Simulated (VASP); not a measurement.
# Vacuum and the quasiparticle gap of a sheet of MoTe2 monolayer (continued)

Wanted: the quasiparticle gap of a sheet of MoTe2 monolayer, and how far the repeats disturb it.

Calculated with VASP 6.6.1; PBE, no spin polarisation; plane waves and PAW (Mo_sv, Te), in the first sound run; inputs show where later runs differ.

Report form: the programs' logs are mostly left out.

## (4) Empty bands, box 12 Å

ALGO = Exact makes the empty bands from the converged ground state in one step. LOPTICS writes the k-derivatives of the orbitals (WAVEDER), which give the long-wavelength limit of the screening.

INCAR reads:

```
SYSTEM = Te2Mo
PREC = Accurate
ENCUT = 370
ISMEAR = 0
SIGMA = 0.01
LREAL = .FALSE.
GGA = PE
NBANDS = 256
LASPH = .TRUE.
ALGO = Exact
NELM = 1
LWAVE = .TRUE.
LCHARG = .FALSE.
LOPTICS = .TRUE.
NEDOS = 1000
CSHIFT = 0.1
```

POSCAR is that of step 3.

KPOINTS is that of step 3.

On the command line:

```sh
> mpirun -np 8 vasp_std
```

Elapsed: 41 s, on 8 MPI ranks; peak memory 2.5 GiB.

The gap is read on the k-mesh alone, so it is an upper bound where the band edges lie off the mesh.

This step gave:

```yaml
gap_on_the_k_mesh: 1.090 eV
least_direct_gap_on_the_k_mesh: 1.090 eV
```

WAVECAR now holds 256 bands for 26 electrons.

## (5) G0W0, box 12 Å, bands in the sums 256

This step: G0W0 on PBE, no spin polarisation; plane waves and PAW (Mo_sv_GW, Te_GW) (VASP 6.6.1).

G0W0 keeps orbitals and screening fixed and shifts each of the lowest NBANDSGW levels once.

INCAR reads:

```
SYSTEM = Te2Mo
PREC = Accurate
ENCUT = 370
ISMEAR = 0
SIGMA = 0.01
LREAL = .FALSE.
GGA = PE
NBANDS = 256
LASPH = .TRUE.
ALGO = EVGW0
NELMGW = 1
ENCUTGW = 90
NOMEGA = 48
PRECFOCK = Fast
NBANDSGW = 24
LWAVE = .FALSE.
LCHARG = .FALSE.
```

POSCAR is that of step 4.

KPOINTS is that of step 4.

On the command line:

```sh
> mpirun -np 8 vasp_std
```

The job ended after 5.8 min (8 MPI ranks; peak memory 3.1 GiB).

This step gave:

- quasiparticle gap on the mesh: 1.683 eV
- smallest direct quasiparticle gap on the mesh: 1.683 eV
- gap of the starting orbitals on the mesh: 1.090 eV

GW takes the gap from 1.090 to 1.683 eV. The sheet keeps a typed, unrelaxed lattice constant, and the Coulomb interaction between its repeats isn't cut. Spin-orbit coupling is left out. The value holds for 256 bands, ENCUTGW = 90 eV and this mesh, and isn't shown to be converged in them. VASP warns that the automatic setting of its frequency mesh failed and advises more k points, so the value is in doubt.

## (6) Ground state with more vacuum, box 13.5 Å, height 13.5

This step: PBE, no spin polarisation; plane waves and PAW (Mo_sv_GW, Te_GW) (VASP 6.6.1).

The cell is made 13.5 Å high around the same sheet, and the chain is run again; the band count grows with the volume, so that the sums reach the same energy.

INCAR reads:

```
SYSTEM = Te2Mo
PREC = Accurate
ENCUT = 370
EDIFF = 1E-08
NELM = 100
ISMEAR = 0
SIGMA = 0.01
LREAL = .FALSE.
ALGO = Normal
GGA = PE
NBANDS = 19
LASPH = .TRUE.
LORBIT = 11
LWAVE = .TRUE.
LCHARG = .FALSE.
KPAR = 8
```

POSCAR reads:

```
Te2Mo
1.0
    3.5500000000      0.0000000000      0.0000000000
   -1.7750000000      3.0743901834      0.0000000000
    0.0000000000      0.0000000000     13.5000000000
Mo Te
1 2
Direct
    0.3333333333      0.6666666667      0.5000000000
    0.6666666667      0.3333333333      0.6341125308
    0.6666666667      0.3333333333      0.3658874692
```

KPOINTS is that of step 5.

On the command line:

```sh
> mpirun -np 8 vasp_std
```

It took 14 s on 8 MPI ranks; peak memory 2 GiB; 1.8 min of CPU time.

This step gave:

```yaml
fermi_energy: 1.783 eV
```

## (7) Empty bands, box 13.5 Å, height 13.5

The empty bands are made again, for the run that follows.

INCAR reads:

```
SYSTEM = Te2Mo
PREC = Accurate
ENCUT = 370
ISMEAR = 0
SIGMA = 0.01
LREAL = .FALSE.
GGA = PE
NBANDS = 288
LASPH = .TRUE.
ALGO = Exact
NELM = 1
LWAVE = .TRUE.
LCHARG = .FALSE.
LOPTICS = .TRUE.
NEDOS = 1000
CSHIFT = 0.1
```

POSCAR is that of step 6.

KPOINTS is that of step 6.

On the command line:

```sh
> mpirun -np 8 vasp_std
```

Run time: 62 s. Hardware: 8 MPI ranks; peak memory 3 GiB; 7.7 min of CPU time.

WAVECAR now holds 288 bands for 26 electrons.

## (8) G0W0, box 13.5 Å, bands in the sums 288, height 13.5

This step: G0W0 on PBE, no spin polarisation; plane waves and PAW (Mo_sv_GW, Te_GW) (VASP 6.6.1).

G0W0 in the taller cell, at the same response cutoff, frequencies and mesh.

INCAR reads:

```
SYSTEM = Te2Mo
PREC = Accurate
ENCUT = 370
ISMEAR = 0
SIGMA = 0.01
LREAL = .FALSE.
GGA = PE
NBANDS = 288
LASPH = .TRUE.
ALGO = EVGW0
NELMGW = 1
ENCUTGW = 90
NOMEGA = 48
PRECFOCK = Fast
NBANDSGW = 24
LWAVE = .FALSE.
LCHARG = .FALSE.
```

POSCAR is that of step 7.

KPOINTS is that of step 7.

On the command line:

```sh
> mpirun -np 8 vasp_std
```

It took 8.3 min on 8 MPI ranks; peak memory 3.5 GiB.

The gap is now 1.719 eV, +36 meV against the lowest cell. Of the change against the lowest cell, +0 meV is already in the starting gap. The sheet keeps a typed, unrelaxed lattice constant, and the Coulomb interaction between its repeats isn't cut. Spin-orbit coupling is left out. VASP warns that the automatic setting of its frequency mesh failed and advises more k points, so the value is in doubt.

## (9) Ground state with more vacuum, box 15 Å, height 15

This step: PBE, no spin polarisation; plane waves and PAW (Mo_sv_GW, Te_GW) (VASP 6.6.1).

The cell is made 15 Å high around the same sheet, and the chain is run again; the band count grows with the volume, so that the sums reach the same energy.

INCAR reads:

```
SYSTEM = Te2Mo
PREC = Accurate
ENCUT = 370
EDIFF = 1E-08
NELM = 100
ISMEAR = 0
SIGMA = 0.01
LREAL = .FALSE.
ALGO = Normal
GGA = PE
NBANDS = 19
LASPH = .TRUE.
LORBIT = 11
LWAVE = .TRUE.
LCHARG = .FALSE.
KPAR = 8
```

POSCAR reads:

```
Te2Mo
1.0
    3.5500000000      0.0000000000      0.0000000000
   -1.7750000000      3.0743901834      0.0000000000
    0.0000000000      0.0000000000     15.0000000000
Mo Te
1 2
Direct
    0.3333333333      0.6666666667      0.5000000000
    0.6666666667      0.3333333333      0.6207012777
    0.6666666667      0.3333333333      0.3792987223
```

KPOINTS is that of step 8.

On the command line:

```sh
> mpirun -np 8 vasp_std
```

Elapsed: 15 s, on 8 MPI ranks; peak memory 2 GiB; 1.9 min of CPU time.

## (10) Empty bands, box 15 Å, height 15

INCAR reads:

```
SYSTEM = Te2Mo
PREC = Accurate
ENCUT = 370
ISMEAR = 0
SIGMA = 0.01
LREAL = .FALSE.
GGA = PE
NBANDS = 320
LASPH = .TRUE.
ALGO = Exact
NELM = 1
LWAVE = .TRUE.
LCHARG = .FALSE.
LOPTICS = .TRUE.
NEDOS = 1000
CSHIFT = 0.1
```

POSCAR is that of step 9.

KPOINTS is that of step 9.

On the command line:

```sh
> mpirun -np 8 vasp_std
```

It took 66 s on 8 MPI ranks; peak memory 3.5 GiB; 8.6 min of CPU time.

WAVECAR now holds 320 bands for 26 electrons.

## (11) G0W0, box 15 Å, bands in the sums 320, height 15

This step: G0W0 on PBE, no spin polarisation; plane waves and PAW (Mo_sv_GW, Te_GW) (VASP 6.6.1).

INCAR reads:

```
SYSTEM = Te2Mo
PREC = Accurate
ENCUT = 370
ISMEAR = 0
SIGMA = 0.01
LREAL = .FALSE.
GGA = PE
NBANDS = 320
LASPH = .TRUE.
ALGO = EVGW0
NELMGW = 1
ENCUTGW = 90
NOMEGA = 48
PRECFOCK = Fast
NBANDSGW = 24
LWAVE = .FALSE.
LCHARG = .FALSE.
```

POSCAR is that of step 10.

KPOINTS is that of step 10.

On the command line:

```sh
> mpirun -np 8 vasp_std
```

Wall time 7.4 min (8 MPI ranks); peak memory 4 GiB.

The gap is now 1.751 eV, +68 meV against the lowest cell. Of the change against the lowest cell, +0 meV is already in the starting gap. The sheet keeps a typed, unrelaxed lattice constant, and the Coulomb interaction between its repeats isn't cut. Spin-orbit coupling is left out. VASP warns that the automatic setting of its frequency mesh failed and advises more k points, so the value is in doubt.

## (12) Ground state with more vacuum, box 19 Å, height 19

This step: PBE, no spin polarisation; plane waves and PAW (Mo_sv_GW, Te_GW) (VASP 6.6.1).

The cell is made 19 Å high around the same sheet, and the chain is run again; the band count grows with the volume, so that the sums reach the same energy.

INCAR reads:

```
SYSTEM = Te2Mo
PREC = Accurate
ENCUT = 370
EDIFF = 1E-08
NELM = 100
ISMEAR = 0
SIGMA = 0.01
LREAL = .FALSE.
ALGO = Normal
GGA = PE
NBANDS = 19
LASPH = .TRUE.
LORBIT = 11
LWAVE = .TRUE.
LCHARG = .FALSE.
KPAR = 8
```

POSCAR reads:

```
Te2Mo
1.0
    3.5500000000      0.0000000000      0.0000000000
   -1.7750000000      3.0743901834      0.0000000000
    0.0000000000      0.0000000000     19.0000000000
Mo Te
1 2
Direct
    0.3333333333      0.6666666667      0.5000000000
    0.6666666667      0.3333333333      0.5952904824
    0.6666666667      0.3333333333      0.4047095176
```

KPOINTS is that of step 11.

On the command line:

```sh
> mpirun -np 8 vasp_std
```

Wall time 21 s (8 MPI ranks); peak memory 2.4 GiB.

## (13) Empty bands, box 19 Å, height 19

INCAR reads:

```
SYSTEM = Te2Mo
PREC = Accurate
ENCUT = 370
ISMEAR = 0
SIGMA = 0.01
LREAL = .FALSE.
GGA = PE
NBANDS = 408
LASPH = .TRUE.
ALGO = Exact
NELM = 1
LWAVE = .TRUE.
LCHARG = .FALSE.
LOPTICS = .TRUE.
NEDOS = 1000
CSHIFT = 0.1
```

POSCAR is that of step 12.

KPOINTS is that of step 12.

On the command line:

```sh
> mpirun -np 8 vasp_std
```

Run time: 2.6 min. Hardware: 8 MPI ranks; peak memory 4.7 GiB.

WAVECAR now holds 408 bands for 26 electrons.

## (14) G0W0, box 19 Å, bands in the sums 408, height 19

This step: G0W0 on PBE, no spin polarisation; plane waves and PAW (Mo_sv_GW, Te_GW) (VASP 6.6.1).

INCAR reads:

```
SYSTEM = Te2Mo
PREC = Accurate
ENCUT = 370
ISMEAR = 0
SIGMA = 0.01
LREAL = .FALSE.
GGA = PE
NBANDS = 408
LASPH = .TRUE.
ALGO = EVGW0
NELMGW = 1
ENCUTGW = 90
NOMEGA = 48
PRECFOCK = Fast
NBANDSGW = 24
LWAVE = .FALSE.
LCHARG = .FALSE.
```

POSCAR is that of step 13.

KPOINTS is that of step 13.

On the command line:

```sh
> mpirun -np 8 vasp_std
```

Elapsed: 12 min, on 8 MPI ranks; peak memory 5.4 GiB; 1.6 h of CPU time.

The gap is now 1.824 eV, +141 meV against the lowest cell. Of the change against the lowest cell, +0 meV is already in the starting gap. The sheet keeps a typed, unrelaxed lattice constant, and the Coulomb interaction between its repeats isn't cut. Spin-orbit coupling is left out. VASP warns that the automatic setting of its frequency mesh failed and advises more k points, so the value is in doubt.

## (15) Ground state with more vacuum, box 24 Å, height 24

This step: PBE, no spin polarisation; plane waves and PAW (Mo_sv_GW, Te_GW) (VASP 6.6.1).

The cell is made 24 Å high around the same sheet, and the chain is run again; the band count grows with the volume, so that the sums reach the same energy.

INCAR reads:

```
SYSTEM = Te2Mo
PREC = Accurate
ENCUT = 370
EDIFF = 1E-08
NELM = 100
ISMEAR = 0
SIGMA = 0.01
LREAL = .FALSE.
ALGO = Normal
GGA = PE
NBANDS = 19
LASPH = .TRUE.
LORBIT = 11
LWAVE = .TRUE.
LCHARG = .FALSE.
KPAR = 8
```

POSCAR reads:

```
Te2Mo
1.0
    3.5500000000      0.0000000000      0.0000000000
   -1.7750000000      3.0743901834      0.0000000000
    0.0000000000      0.0000000000     24.0000000000
Mo Te
1 2
Direct
    0.3333333333      0.6666666667      0.5000000000
    0.6666666667      0.3333333333      0.5754382985
    0.6666666667      0.3333333333      0.4245617014
```

KPOINTS is that of step 14.

On the command line:

```sh
> mpirun -np 8 vasp_std
```

The job ended after 29 s (8 MPI ranks; peak memory 3 GiB; 3.8 min of CPU time).

## (16) Empty bands, box 24 Å, height 24

INCAR reads:

```
SYSTEM = Te2Mo
PREC = Accurate
ENCUT = 370
ISMEAR = 0
SIGMA = 0.01
LREAL = .FALSE.
GGA = PE
NBANDS = 512
LASPH = .TRUE.
ALGO = Exact
NELM = 1
LWAVE = .TRUE.
LCHARG = .FALSE.
LOPTICS = .TRUE.
NEDOS = 1000
CSHIFT = 0.1
```

POSCAR is that of step 15.

KPOINTS is that of step 15.

On the command line:

```sh
> mpirun -np 8 vasp_std
```

Elapsed: 5.8 min, on 8 MPI ranks; peak memory 6.9 GiB.

WAVECAR now holds 512 bands for 26 electrons.

## (17) G0W0, box 24 Å, bands in the sums 512, height 24

This step: G0W0 on PBE, no spin polarisation; plane waves and PAW (Mo_sv_GW, Te_GW) (VASP 6.6.1).

INCAR reads:

```
SYSTEM = Te2Mo
PREC = Accurate
ENCUT = 370
ISMEAR = 0
SIGMA = 0.01
LREAL = .FALSE.
GGA = PE
NBANDS = 512
LASPH = .TRUE.
ALGO = EVGW0
NELMGW = 1
ENCUTGW = 90
NOMEGA = 48
PRECFOCK = Fast
NBANDSGW = 24
LWAVE = .FALSE.
LCHARG = .FALSE.
```

POSCAR is that of step 16.

KPOINTS is that of step 16.

On the command line:

```sh
> mpirun -np 8 vasp_std
```

Elapsed: 19 min, on 8 MPI ranks; peak memory 7.6 GiB; 2.5 h of CPU time.

The gap is now 1.894 eV, +211 meV against the lowest cell. Of the change against the lowest cell, +0 meV is already in the starting gap. The sheet keeps a typed, unrelaxed lattice constant, and the Coulomb interaction between its repeats isn't cut. Spin-orbit coupling is left out. VASP warns that the automatic setting of its frequency mesh failed and advises more k points, so the value is in doubt.

## (18) Summary

This step: GW series: G0W0 on PBE; plane waves and PAW (VASP 6.6.1).

This step runs nothing: it gathers the runs above.

Gaps by cell height:

```
cell height (Å)  bands  Kohn-Sham gap at PBE (eV)  quasiparticle gap (eV)  direct quasiparticle gap (eV)  cost (core minutes)
             12    256                       1.09                   1.683                          1.683                51.88
           13.5    288                       1.09                   1.719                          1.719                74.55
             15    320                       1.09                   1.751                          1.751                67.61
             19    408                       1.09                   1.824                          1.824                117.9
             24    512                       1.09                   1.894                          1.894                201.6
```

## (19) Outcome

* G0W0 on PBE, 256 bands, ENCUTGW 90 eV, NOMEGA 48, mesh 9×9×1: 1.090 → 1.683 eV

In words: G0W0 gives a quasiparticle gap of 1.683 eV on the mesh in the lowest cell, 0.59 eV over the PBE gap on the same mesh. On mesh and path the starting valence top lies at (0.333, 0.333) and the conduction bottom at (0.333, 0.333), so the starting gap is direct. Both points lie on the GW mesh. From a height of 12 to 24 Å the starting gap changes by +0 meV and the G0W0 gap by +211 meV: the repeated sheets screen one another through the long-range Coulomb interaction, which isn't cut here. A line against one over the height, fitted to all points, misses them by up to 8 meV and gives 2.10 eV at infinite height. Fitted without the tallest cell, the line predicts 1.871 eV for it, against 1.894 eV computed. The in-plane mesh is fixed, and for a sheet its error grows with the height, so the extrapolated value isn't the converged gap of the free sheet. Bands, response cutoff and mesh weren't tested for convergence. Spin-orbit coupling is left out; with Mo and Te in the cell it can split or shift band edges, by an amount that depends on which atoms form them and isn't tested here. VASP warned that the automatic setting of its frequency mesh failed, and advised more k points, in all GW runs. Those values are in doubt. Not tabulated here, as repeats of values shown or as unfit to read for their mesh, reference level or band range: pressures of a box with vacuum or a charge (ground state, ground state with more vacuum, relaxation); gaps (empty bands, relaxation); eps2 curves (empty bands); eps1 curves and static values (empty bands).

## Rerun on a finer frequency grid

One thing was left open. The log of the run of step 17 says:

```text
|     Automatic setting of frequency mesh for GW failed. Frequency mesh       |
|     properly not suitable for determining QP energies. Consider             |
|     increasing number of kpoints.                                           |
```

NOMEGA = 48 has to cover frequencies up to 165 eV, and near 10 eV its points are 0.75 eV apart. Its first step, 0.88 eV, is too large beside a starting gap of 1.09 eV. The warning suggests more k points, but the grid itself can be refined on the same mesh. Unless CSHIFT is set, fewer frequencies also mean a wider broadening of the response, and a wide broadening shifts the quasiparticle levels.

The rerun takes more frequencies, sets the end of the grid's dense part (OMEGAMAX), and fixes CSHIFT so that grid and broadening can be tested one at a time. After a fresh ground state and empty bands, the GW step runs with these changes:

```diff
-NOMEGA = 48
+NOMEGA = 384
+MAXMEM = 1400
+OMEGAMAX = 30
+CSHIFT = 0.2
```

MAXMEM only caps each rank's memory. All runs of the test:

| run | NOMEGA | OMEGAMAX (eV) | CSHIFT (eV) | spacing near 10 eV (eV) | grid warning | gap (eV) | wall time |
| --- | --- | --- | --- | --- | --- | --- | --- |
| first run | 48 | default | default | 0.75 | yes | 1.894 | 19 min |
| the same again | 48 | default | default | 0.75 | yes | 1.894 | 12 min |
| test | 192 | 30 | 0.4 | 0.29 | no | 1.678 | 15 min |
| test | 192 | 30 | 0.2 | 0.29 | no | 1.654 | 15 min |
| rerun | 384 | 30 | 0.2 | 0.15 | no | 1.655 | 18 min |

Doubling the grid from 192 to 384 points moves the gap by 1 meV, and the warning is gone. Halving the broadening from 0.4 to 0.2 eV moves it by 24 meV. That leaves about 0.02 eV of doubt from the frequency integration. The first run was on 8 MPI ranks of Intel Xeon Platinum 8259CL at 2.50GHz (Skylake/Cascade Lake), shared host. The new runs used another build of VASP 6.6.1, on 16 MPI ranks of AMD EPYC (Zen 4) in a virtual machine, shared host.

Each of these GW runs was repeated in this way:

| run | first gap (eV) | rerun (eV) | change (eV) | NOMEGA | last doubling (eV) | wall time, on various hosts |
| --- | --- | --- | --- | --- | --- | --- |
| G0W0 on PBE, 256 bands, third cell vector 12.000 Å (step 5) | 1.683 | 1.520 | -0.163 | 48 → 384 | -0.002 | 5.8 min (8 ranks) → 5.2 min (16 ranks) |
| G0W0 on PBE, 288 bands, third cell vector 13.500 Å (step 8) | 1.719 | 1.540 | -0.179 | 48 → 384 | -0.001 | 8.3 min (8 ranks) → 5.9 min (16 ranks) |
| G0W0 on PBE, 320 bands, third cell vector 15.000 Å (step 11) | 1.751 | 1.557 | -0.194 | 48 → 384 | -0.003 | 7.4 min (8 ranks) → 7.4 min (16 ranks) |
| G0W0 on PBE, 408 bands, third cell vector 19.000 Å (step 14) | 1.824 | 1.607 | -0.217 | 48 → 384 | +0.001 | 12 min (8 ranks) → 13 min (12 ranks) |
| G0W0 on PBE, 512 bands, third cell vector 24.000 Å (step 17) | 1.894 | 1.655 | -0.239 | 48 → 384 | +0.001 | 19 min (8 ranks) → 18 min (16 ranks) |

The coarse grids put every gap too high, by 0.16 to 0.24 eV. The reruns' values replace them. The error isn't the same in every run: differences between these gaps change by up to 0.08 eV, so comparisons between the runs should be read from the reruns too. Anything else that rests on VASP's first quasiparticle levels still carries the first grid's error. Convergence in the bands, the response cutoff and the k mesh is a separate matter, which this test doesn't settle.

[Lines on the potential files, build, host, timing and source positions are cut from VASP's logs without a mark.]

[Logs are printed without paths, hosts, clocks, repeated set-up lines and the standing remarks that a program may print on its own settings, such as how far it seeks lower states.]

[Hosts, paths, dates, database ids (printed as entryN), source tags and the programs' standing remarks are cut or masked in the printed files.]

[Pressures printed for these runs are not shown converged in the cutoff: they can be off by several GPa and have the wrong sign.]
